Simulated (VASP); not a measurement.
A run of VASP 6.6.1 is set up as follows.

File INCAR:

```
PREC = Accurate ; ENCUT = 600
EDIFF = 1E-7 ; ISMEAR = 0
SIGMA = 0.02 ; LREAL = F
LASPH = T ; NELM = 200
ALGO = Normal ; ISIF = 3
LWAVE = F ; LCHARG = F
GGA = PE ; IBRION = 2
NSW = 100 ; EDIFFG = -0.01
GGA_COMPAT = F ; NELMIN = 4
LMAXMIX = 6
```

The input KPOINTS:

```
Automatic mesh
0
Gamma
  6 6 6
```

The input POSCAR:

```
NdH3
1.0
    4.4892655095      0.0000000000      0.0000000000
    0.0000000000      4.4892655095      0.0000000000
    0.0000000000      0.0000000000      4.4892655095
Nd H
1 3
Direct
    0.0000000000      0.0000000000      0.0000000000
    0.5000000000      0.0000000000      0.0000000000
    0.0000000000      0.5000000000      0.0000000000
    0.0000000000      0.0000000000      0.5000000000
```

Potentials or basis: VASP PAW PBE potentials, release 64 (Nd, H).

Launch:

```bash
$ cat potpaw_PBE.64/Nd/POTCAR potpaw_PBE.64/H/POTCAR > POTCAR
$ mpirun -np 1 vasp_std > vasp.out
```

Estimate the relaxed volume.

21.87 Å³/atom.

What does it give for the band gap on the k mesh?

Zero (an odd number of electrons rules out a gap without spin polarisation).

Predict the relaxed cell.

a = 4.439 Å, b = 4.439 Å, c = 4.439 Å, α = 90.00°, β = 90.00°, γ = 90.00°.

Final structure:
```xyz
4
Lattice="4.4393 0.0000 0.0000 0.0000 4.4393 0.0000 0.0000 0.0000 4.4393" Properties=species:S:1:pos:R:3 pbc="T T T"
Nd    0.0000    0.0000    0.0000
H     2.2197    0.0000    0.0000
H     0.0000    2.2197    0.0000
H     0.0000    0.0000    2.2197
```

Caveat: the highest band isn't always empty, so the run may have too few bands; spin-orbit coupling is left out, which moves the levels of the heavy elements; an odd number of electrons without spin polarisation forces a metal; a magnetic or distorted state may lie lower; semilocal functionals describe open f shells poorly, which spoils levels, moments and volumes. Spin polarisation is off, so any magnetic state and its effect on volume and gap are missing.

The PBE cell relaxation behind this (4 atoms in its input) took 19 min of wall time on one MPI rank of Intel Xeon 8259CL. The host was shared with other jobs, which can slow a run.

A closer look at the VASP input:

There is a warning in the output of the VASP run above:

```
Your highest band is occupied at some k-points! Unless you are
performing a calculation for an insulator or semiconductor, without
unoccupied bands, you have included TOO FEW BANDS!! Please increase
the parameter NBANDS in file INCAR to ensure that the highest band
is unoccupied at all k-points. It is always recommended to include
a few unoccupied bands to accelerate the convergence of
molecular-dynamics runs (even for insulators or semiconductors),
since the presence of unoccupied bands improves wavefunction
prediction and helps to suppress 'band-crossings'.
```

With 12 bands the highest one wasn't always empty. A run without an empty band can't tell whether further states should be occupied, and if they should, its results are off.

The run was repeated with this line in the INCAR, all else as before:

```
NBANDS = 18
```

The warning no longer appears.

|  | first run | second run |
| --- | --- | --- |
| energy per atom, σ → 0 (eV) | -3.6667 | -3.7072 |
| relaxed volume per atom (Å³) | 21.87 | 21.92 |
| relaxed length of the first cell vector (Å) | 4.439 | 4.442 |

With the change the energy per atom falls by 0.0405 eV. As far as this setting goes, the second run's values are the better ones. The other settings and the input cell are as before, and weren't tested.

Both runs used VASP 6.6.1, the later one in a build with local bug fixes that don't change this comparison. The second took 87 s on one core of an Intel Xeon 6975P-C, on a shared host.
